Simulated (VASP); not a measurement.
# Si3As (Fm-3m) in VASP: a series of runs

Runs on Si3As. Level: PBE. Tasks: relaxation of cell and atoms, single point.

All numbers are computed with VASP 6.6.1; they aren't measurements. Logs are shortened: lines on timing, memory, paths and dates and some standing lists are left out, and cuts for length are marked.

### Step 1. The cell of the first run

Symmetry: Fm-3m, No. 225, cubic system. Conventional cell: a = 6.920 Å, b = 6.920 Å, c = 6.920 Å, α = 90.00°, β = 90.00°, γ = 90.00°. Si (site symmetry -43m) has 10 Si at 3.00 to 3.46 Å and 4 As at 3.00 Å within 3.9 Å. Si (site symmetry m-3m) has 8 Si at 3.00 Å and 6 As at 3.46 Å within 3.9 Å. As (site symmetry m-3m) has 14 Si at 3.00 to 3.46 Å within 3.9 Å.

The cell was generated, and may not be a known phase.

### Step 2. Relaxation of cell and atoms, PBE

File INCAR:

```
SYSTEM = Si3As
PREC = Accurate ; ENCUT = 600
EDIFF = 1E-6 ; ISMEAR = 0
SIGMA = 0.1 ; LREAL = .FALSE.
LASPH = .TRUE. ; NELM = 60
ALGO = Normal ; ISIF = 3
LWAVE = .FALSE. ; LCHARG = .FALSE.
GGA = PE ; IBRION = 2
NSW = 90 ; EDIFFG = -0.04
```

File KPOINTS:

```
Automatic mesh
0
G
  4 4 4
  0 0 0
```

File POSCAR:

```
Si3As
1.0
    0.0000000000      3.4597717600      3.4597717600
    3.4597717600      0.0000000000      3.4597717600
    3.4597717600      3.4597717600      0.0000000000
Si As
3 1
Direct
    0.2500000000      0.2500000000      0.2500000000
    0.5000000000      0.5000000000      0.5000000000
    0.7500000000      0.7500000000      0.7500000000
    0.0000000000      0.0000000000      0.0000000000
```

Potentials or basis: VASP PAW PBE potentials, release 64 (Si, As).

On the command line:

```bash
$ cat potpaw_PBE.64/Si/POTCAR potpaw_PBE.64/As/POTCAR > POTCAR
$ mpirun -np 1 vasp_std > vasp.out
```

OUTCAR:

```text
SYSTEM = Si3As
   PREC = Accurate
   ENCUT = 600
   EDIFF = 1E-6
   ISMEAR = 0
   LREAL = .FALSE.
   LASPH = .TRUE.
   NELM = 60
   ISIF = 3
   GGA = PE
   IBRION = 2
   NSW = 90
   EDIFFG = -0.04

 ion  position               nearest neighbor table
   1  0.250  0.250  0.250-   4 3.00   4 3.00   4 3.00   2 3.00   2 3.00   2 3.00   4 3.00   2 3.00

   2  0.500  0.500  0.500-   1 3.00   1 3.00   1 3.00   3 3.00   3 3.00   3 3.00   3 3.00   1 3.00

   3  0.750  0.750  0.750-   2 3.00   2 3.00   2 3.00   4 3.00   4 3.00   4 3.00   4 3.00   2 3.00

   4  0.000  0.000  0.000-   3 3.00   3 3.00   3 3.00   1 3.00   1 3.00   1 3.00   3 3.00   1 3.00

  LATTYP: Found a face centered cubic cell.
 ALAT       =     6.9195435200

  Lattice vectors:

 A1 = (   0.0000000000,   3.4597717600,   3.4597717600)
 A2 = (   3.4597717600,   0.0000000000,   3.4597717600)
 A3 = (   3.4597717600,   3.4597717600,   0.0000000000)

Analysis of symmetry for initial positions (statically):
=====================================================================
 Subroutine PRICEL returns:
 Original cell was already a primitive cell.

 Routine SETGRP: Setting up the symmetry group for a
 face centered cubic supercell.

 Subroutine GETGRP returns: Found 48 space group operations
 (whereof 48 operations were pure point group operations)
 out of a pool of 48 trial point group operations.

The static configuration has the point symmetry O_h .

Analysis of symmetry for dynamics (positions and initial velocities):
=====================================================================
 Subroutine PRICEL returns:
 Original cell was already a primitive cell.

 Routine SETGRP: Setting up the symmetry group for a
 face centered cubic supercell.

 Subroutine GETGRP returns: Found 48 space group operations
 (whereof 48 operations were pure point group operations)
 out of a pool of 48 trial point group operations.

The dynamic configuration has the point symmetry O_h .

 Subroutine INISYM returns: Found 48 space group operations
 (whereof 48 operations are pure point group operations),
 and found     1 'primitive' translations

----------------------------------------------------------------------------------------

                                     Primitive cell

  volume of cell :      82.8271

  direct lattice vectors                    reciprocal lattice vectors
     0.000000000  3.459771760  3.459771760    -0.144518204  0.144518204  0.144518204
     3.459771760  0.000000000  3.459771760     0.144518204 -0.144518204  0.144518204
     3.459771760  3.459771760  0.000000000     0.144518204  0.144518204 -0.144518204

  length of vectors
     4.892856146  4.892856146  4.892856146     0.250312871  0.250312871  0.250312871

  position of ions in fractional coordinates (direct lattice)
[... 62 lines left out ...]
   LSORBIT =      F    spin-orbit coupling
   LASPH  =      T    aspherical Exc in radial PAW
   ENCUT  =  600.0 eV  44.10 Ry    6.64 a.u.   9.77  9.77  9.77*2*pi/ulx,y,z
   NELM   =     60;   NELMIN=  2; NELMDL= -5     # of ELM steps
   EDIFF  = 0.1E-05   stopping-criterion for ELM
   LREAL  =      F    real-space projection
   EDIFFG = -.4E-01   stopping-criterion for IOM
   NSW    =     90    number of steps for IOM
   IBRION =      2    ionic relax: 0-MD 1-quasi-New 2-CG
   NFREE  =      1    steps in history (QN), initial steepest desc. (CG)
   ISIF   =      3    stress and relaxation
   ISYM   =      2    0-nonsym 1-usesym 2-fastsym
   POTIM  = 0.5000    time-step for ionic-motion
   TEBEG  =    0.0;   TEEND  =   0.0 temperature during run
   PSTRESS=    0.0 pullay stress
   NELECT =      17.0000    total number of electrons
   NUPDOWN=      -1.0000    fix difference up-down
   EMIN   =  10.00;   EMAX   =-10.00  energy-range for DOS
   EFERMI =   0.00;   METHOD = LEGACY
   ISMEAR =     0;   SIGMA  =   0.10  broadening in eV -4-tet -1-fermi 0-gaus
   EFERMI_NEDOS =   21; number of points for ismear=-14 and -15
   IALGO  =     38    algorithm
   IMIX   =      4    mixing-type and parameters
     AMIX     =   0.40;   BMIX     =  1.00
     AMIX_MAG =   1.60;   BMIX_MAG =  1.00
  volume/ion in A,a.u.               =      20.71       139.74
  Fermi-wavevector in a.u.,A,eV,Ry     =   0.965681  1.824872 12.687974  0.932540
  Thomas-Fermi vector in A             =   2.095418
   LORBIT       =      0    0 simple, 1 ext, 2 COOP (PROOUT), +10 PAW based schemes
   GGA     = PE    functional components
   LHFCALC =     F    Hartree Fock is set to
   AEXX    =    0.0000 exact exchange contribution
   IVDW    =     0    specifies the selected vdW correction
   LEPSILON=     F    determine dielectric tensor
   LRPA    =     F    only Hartree local field effects (RPA)
 conjugate gradient relaxation of ions
 non-spin polarized calculation
 Gauss-broadening in eV      SIGMA  =   0.10
  energy-cutoff  :      600.00
  volume of cell :       82.83
 maximum number of plane-waves:      2788
   NGX = 19   NGY = 19   NGZ = 19

--------------------------------------- Ionic step        1  -------------------------------------------

 number of electron      17.0000001 magnetization

 Free energy of the ion-electron system (eV)
  ---------------------------------------------------
  ext. energy  EPLUGINS =         0.00000000
  ---------------------------------------------------
  free energy    TOTEN  =       -17.80861204 eV

  energy without entropy =      -17.79372062  energy(sigma->0) =      -17.80116633

 E-fermi :   5.8519     XC(G=0):  -9.9528

 val. band max:        5.8503978675   @ k =   0.2500   0.0000   0.0000
 cond. band min:       6.2174145872   @ k =   0.5000   0.0000   0.0000
 fundamental gap:      0.3670167198
 Fermi energy:         5.8519084532

 k-point     1 :       0.0000    0.0000    0.0000
  band No.  band energies     occupation
      1      -6.7099      2.00000
      2      -1.3242      2.00000
      3       1.1376      2.00000
      4       3.3050      2.00000
      5       3.3932      2.00000
      6       3.3932      2.00000
      7       3.3932      2.00000
      8       4.1411      2.00000
      9       4.1411      2.00000
     10       4.1411      2.00000
     11       5.1634      2.00000
     12       5.1634      2.00000
[... 178 lines left out ...]
--------------------------------------- Ionic step        3  -------------------------------------------

 number of electron      17.0000000 magnetization

 Free energy of the ion-electron system (eV)
  ---------------------------------------------------
  ext. energy  EPLUGINS =         0.00000000
  ---------------------------------------------------
  free energy    TOTEN  =       -19.05484622 eV

  energy without entropy =      -19.04500768  energy(sigma->0) =      -19.04992695

 E-fermi :   8.8071     XC(G=0): -11.1104

 val. band max:        8.6674885270   @ k =   0.0000   0.0000   0.0000
 cond. band min:       8.8371098284   @ k =   0.2500   0.2500   0.0000
 fundamental gap:      0.1696213013
 Fermi energy:         8.8071310197

 k-point     1 :       0.0000    0.0000    0.0000
  band No.  band energies     occupation
      1      -5.7313      2.00000
      2       2.4938      2.00000
      3       5.1892      2.00000
      4       5.5601      2.00000
      5       5.5601      2.00000
      6       5.5601      2.00000
      7       6.4340      2.00000
      8       6.4340      2.00000
      9       6.4340      2.00000
     10       8.1409      2.00000
     11       8.1409      2.00000
     12       8.6675      1.95171
[... 134 lines left out ...]
  FREE ENERGIE OF THE ION-ELECTRON SYSTEM (eV)
  ---------------------------------------------------
  free  energy   TOTEN  =       -19.0548462218 eV

  energy  without entropy=      -19.0450076835  energy(sigma->0) =      -19.04992695

 reached required accuracy - stopping structural energy minimisation
```

CONTCAR:

```text
Si3As
   1.00000000000000
     0.0000000000000000    3.1441991004207912    3.1441991004207912
     3.1441991004207912    0.0000000000000000    3.1441991004207912
     3.1441991004207912    3.1441991004207912    0.0000000000000000
  Si              As
     3     1
Direct
     0.2500000000000000    0.2500000000000000    0.2500000000000000
     0.5000000000000000    0.5000000000000000    0.5000000000000000
     0.7500000000000000    0.7500000000000000    0.7500000000000000
     0.0000000000000000    0.0000000000000000    0.0000000000000000

  0.00000000E+00  0.00000000E+00  0.00000000E+00
  0.00000000E+00  0.00000000E+00  0.00000000E+00
  0.00000000E+00  0.00000000E+00  0.00000000E+00
  0.00000000E+00  0.00000000E+00  0.00000000E+00
```

It took 46 s on 1 thread of Oxide Virtual Turin-like, shared host; peak memory 0.19 GiB.

Results:

| Property | Result |
| --- | --- |
| Free energy | -19.0548 eV |
| Relaxed volume | 15.54 Å³/atom |
| Relaxed cell | a = 4.447 Å, b = 4.447 Å, c = 4.447 Å, α = 60.00°, β = 60.00°, γ = 60.00° |
| Space group after relaxing (to 0.1 Å) | Fm-3m (No. 225) |
| Energy gained by relaxing | 311.6 meV/atom |
| Ionic steps | 3 |
| Pressure after relaxing | 0.0 GPa |

Step by step:
```tsv
step	energy change (eV)	largest force (eV/Å)	pressure (GPa)	volume (Å³)
1	0.0000	0.0000	-14.83	82.83
2	-1.2459	0.0000	0.43	61.91
3	-1.2462	0.0000	0.04	62.17
```

Final structure:
```xyz
4
Lattice="0.0000 3.1442 3.1442 3.1442 0.0000 3.1442 3.1442 3.1442 0.0000" Properties=species:S:1:pos:R:3 pbc="T T T"
Si    1.5721    1.5721    1.5721
Si    3.1442    3.1442    3.1442
Si    4.7163    4.7163    4.7163
As    0.0000    0.0000    0.0000
```

Caveat: the k points lie up to 0.43 Å⁻¹ apart in the final cell; the volume moved by over 15 % at a fixed basis, so the end points are rough; the highest band isn't always empty, so the run may have too few bands.

[end of part 1 of 2]

A second look at the settings:

There is a warning in the output of one of the VASP runs behind these results (Si3As, PBE, 4×4×4 mesh):

```
Your highest band is occupied at some k-points! Unless you are
performing a calculation for an insulator or semiconductor, without
unoccupied bands, you have included TOO FEW BANDS!! Please increase
the parameter NBANDS in file INCAR to ensure that the highest band
is unoccupied at all k-points. It is always recommended to include
a few unoccupied bands to accelerate the convergence of
molecular-dynamics runs (even for insulators or semiconductors),
since the presence of unoccupied bands improves wavefunction
prediction and helps to suppress 'band-crossings'.
```

With 12 bands the highest one wasn't always empty. A run without an empty band can't tell whether further states should be occupied, and if they should, its results are off.

So the calculation was run again with this line in the INCAR, all else as before:

```
NBANDS = 18
```

The warning no longer appears.

|  | first run | second run |
| --- | --- | --- |
| energy per atom, σ → 0 (eV) | -4.7625 | -4.7677 |
| relaxed volume per atom (Å³) | 15.54 | 15.49 |
| relaxed length of the first cell vector (Å) | 4.447 | 4.441 |

With the change the energy per atom falls by 0.0052 eV. As far as this setting goes, the second run's values are the better ones. But the second run ends far from its input cell, whose plane waves it kept, so it should be relaxed again from there. The other settings and the input cell are as before, and weren't tested.

Both runs used VASP 6.6.1, the later one in a build with local bug fixes that don't change this comparison. The second took 22 s on one core of an Intel Xeon Platinum 8375C, on a shared host.
